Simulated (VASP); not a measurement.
# BaTiO3 (Pm-3m) in VASP: G0W0 quasiparticle levels with r2SCAN

Aim: the G0W0 quasiparticle levels of BaTiO3 with r2SCAN.

All numbers are computed with VASP 6.6.1; they aren't measurements. Logs are shortened: lines on timing, memory, paths and dates and some standing lists are left out, and cuts for length are marked.

## (1) The cell of the first run

It takes space group Pm-3m (No. 221, cubic). Conventional cell: a = 3.994 Å, b = 3.994 Å, c = 3.994 Å, α = 90.00°, β = 90.00°, γ = 90.00°. Within 3.7 Å of Ba (site symmetry m-3m) lie 12 O at 2.82 Å and 8 Ti at 3.46 Å. Within 2.6 Å of Ti (site symmetry m-3m) lie 6 O at 2.00 Å. O (site symmetry 4/mmm) has 2 Ti at 2.00 Å within 2.6 Å.

## (2) G0W0 quasiparticle levels, r2SCAN

File POSCAR:

```
BaTiO3
1.0
    3.9940965204      0.0000000000      0.0000000000
    0.0000000000      3.9940965204      0.0000000000
    0.0000000000      0.0000000000      3.9940965204
Ba Ti O
1 1 3
Direct
    0.0000000000      0.0000000000      0.0000000000
    0.5000000000      0.5000000000      0.5000000000
    0.5000000000      0.5000000000      0.0000000000
    0.5000000000      0.0000000000      0.5000000000
    0.0000000000      0.5000000000      0.5000000000
```

File INCAR.step1:

```
SYSTEM = BaTiO3
PREC = Accurate
ENCUT = 500
EDIFF = 1E-8
ISMEAR = 0
SIGMA = 0.01
LREAL = .False.
LASPH = .True.
NELM = 100
ALGO = Normal
LWAVE = .True.
LCHARG = .False.
METAGGA = R2SCAN
LMIXTAU = .True.
```

File INCAR.step2:

```
SYSTEM = BaTiO3
PREC = Accurate
ENCUT = 500
EDIFF = 1E-8
ISMEAR = 0
SIGMA = 0.01
LREAL = .False.
LASPH = .True.
NELM = 1
ALGO = Exact
LWAVE = .True.
LCHARG = .False.
METAGGA = R2SCAN
LMIXTAU = .True.
NBANDS = 50
LOPTICS = .True.
ISTART = 1
```

File INCAR.step3:

```
SYSTEM = BaTiO3
PREC = Accurate
ENCUT = 500
EDIFF = 1E-8
ISMEAR = 0
SIGMA = 0.01
LREAL = .False.
LASPH = .True.
ALGO = EVGW0
LWAVE = .False.
LCHARG = .False.
METAGGA = R2SCAN
LMIXTAU = .True.
NELMGW = 1
NBANDS = 50
ENCUTGW = 60.0
NOMEGA = 48
PRECFOCK = Fast
ISTART = 1
NBANDSGW = 28
```

File KPOINTS:

```
Automatic mesh
0
Gamma
  2 2 2
  0 0 0
```

Potentials or basis: VASP PAW PBE potentials, release 64 (Ba_sv_GW, Ti_sv_GW, O_GW).

The run is started by

```console
> cat potpaw_PBE.64/Ba_sv_GW/POTCAR potpaw_PBE.64/Ti_sv_GW/POTCAR potpaw_PBE.64/O_GW/POTCAR > POTCAR
> cp INCAR.step1 INCAR
> mpirun -np 1 vasp_std > vasp.out
> cp INCAR.step2 INCAR
> mpirun -np 1 vasp_std > vasp.out
> cp INCAR.step3 INCAR
> mpirun -np 1 vasp_std > vasp.out
```

OUTCAR:

```text
SYSTEM = BaTiO3
   PREC = Accurate
   ENCUT = 500
   EDIFF = 1E-8
   ISMEAR = 0
   LREAL = .False.
   LASPH = .True.
   METAGGA = R2SCAN
   NELMGW = 1
   ENCUTGW = 60.0
   PRECFOCK = Fast
   ISTART = 1

 ion  position               nearest neighbor table
   1  0.000  0.000  0.000-
   2  0.500  0.500  0.500-   3 2.00   4 2.00   5 2.00   3 2.00   4 2.00   5 2.00
   3  0.500  0.500  0.000-   2 2.00   2 2.00
   4  0.500  0.000  0.500-   2 2.00   2 2.00
   5  0.000  0.500  0.500-   2 2.00   2 2.00

  LATTYP: Found a simple cubic cell.
 ALAT       =     3.9940965204

  Lattice vectors:

 A1 = (   3.9940965204,   0.0000000000,   0.0000000000)
 A2 = (   0.0000000000,   3.9940965204,   0.0000000000)
 A3 = (   0.0000000000,   0.0000000000,   3.9940965204)

Analysis of symmetry for initial positions (statically):
=====================================================================
 Subroutine PRICEL returns:
 Original cell was already a primitive cell.

 Routine SETGRP: Setting up the symmetry group for a
 simple cubic supercell.

 Subroutine GETGRP returns: Found 48 space group operations
 (whereof 48 operations were pure point group operations)
 out of a pool of 48 trial point group operations.

The static configuration has the point symmetry O_h .

Analysis of symmetry for dynamics (positions and initial velocities):
=====================================================================
 Subroutine PRICEL returns:
 Original cell was already a primitive cell.

 Routine SETGRP: Setting up the symmetry group for a
 simple cubic supercell.

 Subroutine GETGRP returns: Found 48 space group operations
 (whereof 48 operations were pure point group operations)
 out of a pool of 48 trial point group operations.

The dynamic configuration has the point symmetry O_h .

 Subroutine INISYM returns: Found 48 space group operations
 (whereof 48 operations are pure point group operations),
 and found     1 'primitive' translations

----------------------------------------------------------------------------------------

                                     Primitive cell

  volume of cell :      63.7171

  direct lattice vectors                    reciprocal lattice vectors
     3.994096520  0.000000000  0.000000000     0.250369513  0.000000000  0.000000000
     0.000000000  3.994096520  0.000000000     0.000000000  0.250369513  0.000000000
     0.000000000  0.000000000  3.994096520     0.000000000  0.000000000  0.250369513

  length of vectors
     3.994096520  3.994096520  3.994096520     0.250369513  0.250369513  0.250369513
[... 39 lines left out ...]

 Found      4 irreducible k-points:

 Following reciprocal coordinates:
            Coordinates               Weight
  0.000000  0.000000  0.000000      1.000000
  0.500000  0.000000  0.000000      3.000000
  0.500000  0.500000  0.000000      3.000000
  0.500000  0.500000  0.500000      1.000000
   k-points           NKPTS =      4   k-points in BZ     NKDIM =      8   number of bands    NBANDS=     50
   number of dos      NEDOS =    301   number of ions     NIONS =      5
   total plane-waves  NPLWV =  27000
   dimension x,y,z NGX =    30 NGY =   30 NGZ =   30
   dimension x,y,z NGXF=    60 NGYF=   60 NGZF=   60
   ions per type =               1   1   3
   NGX,Y,Z   is equivalent  to a cutoff of  12.49, 12.49, 12.49 a.u.
   NGXF,Y,Z  is equivalent  to a cutoff of  24.97, 24.97, 24.97 a.u.
 SYSTEM =  BaTiO3
   PREC   = accura    normal or accurate (medium, high low for compatibility)
   ISTART =      1    job   : 0-new  1-cont  2-samecut
   ICHARG =      0    charge: 1-file 2-atom 10-const
   ISPIN  =      1    spin polarized calculation?
   LNONCOLLINEAR =      F non collinear calculations
   LSORBIT =      F    spin-orbit coupling
   LASPH  =      T    aspherical Exc in radial PAW
   ENCUT  =  500.0 eV  36.75 Ry    6.06 a.u.   7.28  7.28  7.28*2*pi/ulx,y,z
   NELM   =     60;   NELMIN=  2; NELMDL=  0     # of ELM steps
   EDIFF  = 0.1E-07   stopping-criterion for ELM
   LREAL  =      F    real-space projection
   EDIFFG = 0.1E-06   stopping-criterion for IOM
   NSW    =      0    number of steps for IOM
   IBRION =     -1    ionic relax: 0-MD 1-quasi-New 2-CG
   NFREE  =      0    steps in history (QN), initial steepest desc. (CG)
   ISIF   =      0    stress and relaxation
   ISYM   =      3    0-nonsym 1-usesym 2-fastsym
   POTIM  = 0.5000    time-step for ionic-motion
   TEBEG  =    0.0;   TEEND  =   0.0 temperature during run
   PSTRESS=    0.0 pullay stress
   NELECT =      40.0000    total number of electrons
   NUPDOWN=      -1.0000    fix difference up-down
   EMIN   =  10.00;   EMAX   =-10.00  energy-range for DOS
   EFERMI =   0.00;   METHOD = LEGACY
   ISMEAR =     0;   SIGMA  =   0.01  broadening in eV -4-tet -1-fermi 0-gaus
   EFERMI_NEDOS =   21; number of points for ismear=-14 and -15
   IALGO  =     38    algorithm
   IMIX   =      4    mixing-type and parameters
     AMIX     =   0.40;   BMIX     =  1.00
     AMIX_MAG =   1.60;   BMIX_MAG =  1.00
  volume/ion in A,a.u.               =      12.74        86.00
  Fermi-wavevector in a.u.,A,eV,Ry     =   1.401768  2.648958 26.734832  1.964955
  Thomas-Fermi vector in A             =   2.524597
   LORBIT       =      0    0 simple, 1 ext, 2 COOP (PROOUT), +10 PAW based schemes
   METAGGA = R2SCAN    functional components
   LHFCALC =     T    Hartree Fock is set to
   PRECFOCK=fast      Normal, Fast or Accurate (Low or Medium for compatibility)
   ENCUT4O =  -1.0   cutoff for four orbital integrals eV
   NKREDX  =     1    reduce k-point grid by
   NKREDY  =     1    reduce k-point grid by
   NKREDZ  =     1    reduce k-point grid by
   AEXX    =    1.0000 exact exchange contribution
   HFSCREEN=    0.0000 screening length (either q_TF or 0.3 A-1)
   HFSCREENC=   0.0000 screening length for correlation (either q_TF or 0.3 A-1)
   ENCUTFOCK=  -1.0 apply spherical cutoff to Coloumb kernel
   IVDW    =     0    specifies the selected vdW correction
   LEPSILON=     F    determine dielectric tensor
   LRPA    =     F    only Hartree local field effects (RPA)
   LRPAFORCE           =     F    calculate RPA forces
   ENCUTGW             =  60.0    cutoff for response function in eV
   ENCUTGWSOFT         =  48.0    soft cutoff for Coulomb kernel in GW response function in eV
   ENCUTLF             =  -1.0    cutoff for local field effects
   NELMGW              =     1    number of iterations in solving QP/BSE equation
   NELMHF              =     1    number of iterations in the inner HF iteration
   NKREDLFX            =     1    NKREDLFY  =   1   NKREDLFZ  =   1
 non-spin polarized calculation
 Gauss-broadening in eV      SIGMA  =   0.01
  energy-cutoff  :      500.00
  volume of cell :       63.72
 maximum number of plane-waves:      1647
 NGX is ok and might be reduce to    30
  NGX = 16; NGY = 16; NGZ = 16
   NGX = 15   NGY = 15   NGZ = 15
 maximum number of plane-waves:        81
 NGX is ok and might be reduce to    12

 QP shifts <psi_nk| G(iteration)W_0 |psi_nk>: iteration 1
 for sc-GW calculations column KS-energies equals QP-energies in previous step
 and V_xc(KS)=  KS-energies - (<T + V_ion + V_H > + <T+V_H+V_ion>^1  + <V_x>^1)

 k-point   1 :       0.0000    0.0000    0.0000
  band No.  KS-energies  QP-energies   sigma(KS)   V_xc(KS)     V^pw_x(r,r')   Z            occupation Imag(sigma)

      1     -54.1038     -55.9576     -30.0631     -27.0382     -41.6611       0.6128       2.0000       1.7906
      2     -29.2195     -29.7023     -25.9216     -25.1703     -34.6059       0.6427       2.0000       1.3344
      3     -29.2195     -29.7023     -25.9216     -25.1703     -34.6059       0.6427       2.0000       1.3344
      4     -29.2195     -29.7023     -25.9216     -25.1703     -34.6059       0.6427       2.0000       1.3344
      5     -20.0941     -20.3685     -16.2569     -15.8708     -24.5328       0.7108       2.0000       1.9281
      6     -12.6056     -13.4125     -21.9657     -20.7675     -30.7541       0.6734       2.0000       1.6681
[... 116 lines left out ...]
     27      13.1470      15.1750     -20.1546     -23.1196     -14.2298       0.6840       0.0000      -1.1011
     28      13.1470      15.1750     -20.1546     -23.1196     -14.2298       0.6840       0.0000      -1.1011
```

It took 2.7 min on 1 thread of Intel Xeon 6975P-C (Granite Rapids), shared host; peak memory 0.5 GiB.

What came out:

```
Band gap on the k mesh, mean-field level : 1.77 eV, indirect (least direct gap 1.90 eV)
Quasiparticle gap                        : 3.08 eV
Least direct quasiparticle gap           : 3.24 eV
```

Mean-field levels at points of the mesh, in eV from the valence-band top:
```tsv
k point	band 17	band 18	band 19	band 20	band 21	band 22	band 23	band 24
(0.00, 0.00, 0.00)	-1.17	-0.13	-0.13	-0.13	1.77	1.77	1.77	3.87
(0.50, 0.00, 0.00)	-1.90	-1.90	-0.73	-0.73	1.88	3.52	3.52	3.88
(0.50, 0.50, 0.00)	-1.81	-0.86	-0.86	-0.05	3.53	3.53	3.95	4.83
(0.50, 0.50, 0.50)	-2.45	0.00	0.00	0.00	4.21	4.21	4.21	7.47
```

Caveat: the k points lie up to 0.79 Å⁻¹ apart; screening cutoff and mesh are small and nothing is extrapolated, so the quasiparticle values aren't converged; spin-orbit coupling is left out, which moves the levels of the heavy elements.

Checking the settings:

The output of the VASP run above holds a warning:

```
Automatic setting of frequency mesh for GW failed. Frequency mesh
properly not suitable for determining QP energies. Consider
increasing number of kpoints.
```

The frequency grid, with NOMEGA = 48 and OMEGAMAX left to VASP, is too coarse for a Kohn–Sham gap of 1.77 eV. The warning speaks of k-points, but it appears when OMEGAMAX/NOMEGA is more than about half the Kohn–Sham gap, and a denser frequency grid ends it on the same k mesh.

The run was repeated with these lines in the INCAR, and nothing else changed:

```
NOMEGA = 96
OMEGAMAX = 30
```

The warning no longer appears. A third run, with NOMEGA = 192, tests whether that is enough.

|  | first run | second run | third run |
| --- | --- | --- | --- |
| quasiparticle gap (eV) | 3.08 | 2.85 | 2.83 |
| least direct quasiparticle gap (eV) | 3.24 | 3.01 | 2.99 |

The coarse grid made the gap 0.23 eV wider than the second run's. Refining further moves it by only 0.02 eV, so about 2.83 eV is the value to keep from these settings. The k mesh, the bands and the response cutoff are unchanged, so this says nothing about their convergence.

All runs used VASP 6.6.1, the later ones in a build with local bug fixes that don't change this comparison. The second took 106 s on one core of an Intel Xeon 6975P-C, on a shared host.
